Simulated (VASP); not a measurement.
**SiC: dielectric tensor with r2SCAN**

Crystal: SiC.

```
Si C
1.0
     0.00000    2.15627    2.19221
     2.15627    0.00000    2.19221
     2.15627    2.15627    0.00000
Si C
1 1
Direct
  0.00000 0.00000 0.00000
  0.25000 0.25000 0.25000
```

This cell differs from its parent crystal: epitaxial xy strain -1.0%.

* Program: VASP 6.6.1
* Task: dielectric tensor
* Functional: r2SCAN
* Potentials or basis: VASP PAW PBE potentials, release 64 (Si, C)
* Cutoff: 520 eV
* k mesh: 8 × 8 × 8
* Occupations: gaussian, width 0.01 eV
* Spin: no spin polarisation
* Dipole correction: no
* Further INCAR settings: ALGO = Normal; EDIFF = 1e-08

```
Band gap on the k mesh                  : 1.62 eV (least direct gap 5.06 eV)
Electronic dielectric tensor (diagonal) : 6.43, 6.43, 6.50
Born charges (mean of the diagonal)     : Si +2.71; C -2.71 e
```

Levels at points of the mesh, in eV from the valence-band top:
```
           k point  band 2  band 3  band 4  band 5  band 6  band 7
(0.00, 0.00, 0.00)   -0.12    0.00    0.00    6.98    7.91    7.91
(0.50, 0.00, 0.00)   -8.94   -1.26   -1.04    6.06    7.68    7.91
(0.50, 0.50, 0.00)   -8.28   -3.28   -3.28    1.78    5.04   15.32
(0.50, 0.00, 0.50)   -8.07   -3.48   -3.45    1.62    4.74   14.97
```

Electronic dielectric tensor:
```
6.43 0.00 0.00
0.00 6.43 0.00
0.00 0.00 6.50
```

Born effective charge tensors (e):
atom 1, Si
```
2.70 0.00 0.00
0.00 2.70 0.00
0.00 0.00 2.73
```
atom 2, C
```
-2.70  0.00  0.00
 0.00 -2.70  0.00
 0.00  0.00 -2.73
```

Dipole moments of the cell (e·Å, modulo the quantum; the electronic one includes what the last applied field induces): ionic 4.313, 4.313, 4.384; electronic 0.003, 0.003, 0.009

Wall time 20 min on 1 thread of Intel(R) Xeon(R) Platinum 8259CL CPU @ 2.50GHz (Skylake/Cascade Lake), with other jobs on the host, peak memory 0.29 GiB.

Caveat: the cell differs from its parent crystal (epitaxial xy strain -1.0%). A k mesh can miss the band edges.

Follow-up:

There is a warning in the output of the VASP run above:

```
One or more components of EFIELD_PEAD are too large for comfort. In
all probability, you are too near to the onset of Zener tunneling.
Possible SOLUTIONS:
) Choose a smaller electric field.
) Use a less dense grid of k-points.
```

The finite field is too strong for this gap and k mesh. Near the onset of Zener tunnelling the polarised state is no longer stable, and the response needn't be linear. A weaker field also needs a tight EDIFF, as the signal shrinks with it.

So the calculation was run again with this line in the INCAR, all else as before:

```
EFIELD_PEAD = 0.002 0.002 0.002
```

The warning no longer appears.

|  | first run | second run |
| --- | --- | --- |
| electronic dielectric constant, mean of the diagonal | 6.46 | 6.63 |
| largest Born charge in size, mean of the diagonal (e) | 2.71 | 2.79 |

With the change the largest Born charge rises by 0.08 e and the dielectric constant rises by 0.17 (2.6 %). The weaker field's signal is nearer the noise of the electronic convergence, so the difference is a guide to the uncertainty rather than a correction.

Both runs used VASP 6.6.1, the later one in a build with local bug fixes that don't change this comparison. The second took 265 s on one core of an Intel Xeon 6975P-C, on a shared host.

Launch command:

```sh
cat potpaw_PBE.64/Si/POTCAR potpaw_PBE.64/C/POTCAR > POTCAR
mpirun -np 1 vasp_std > vasp.out
```
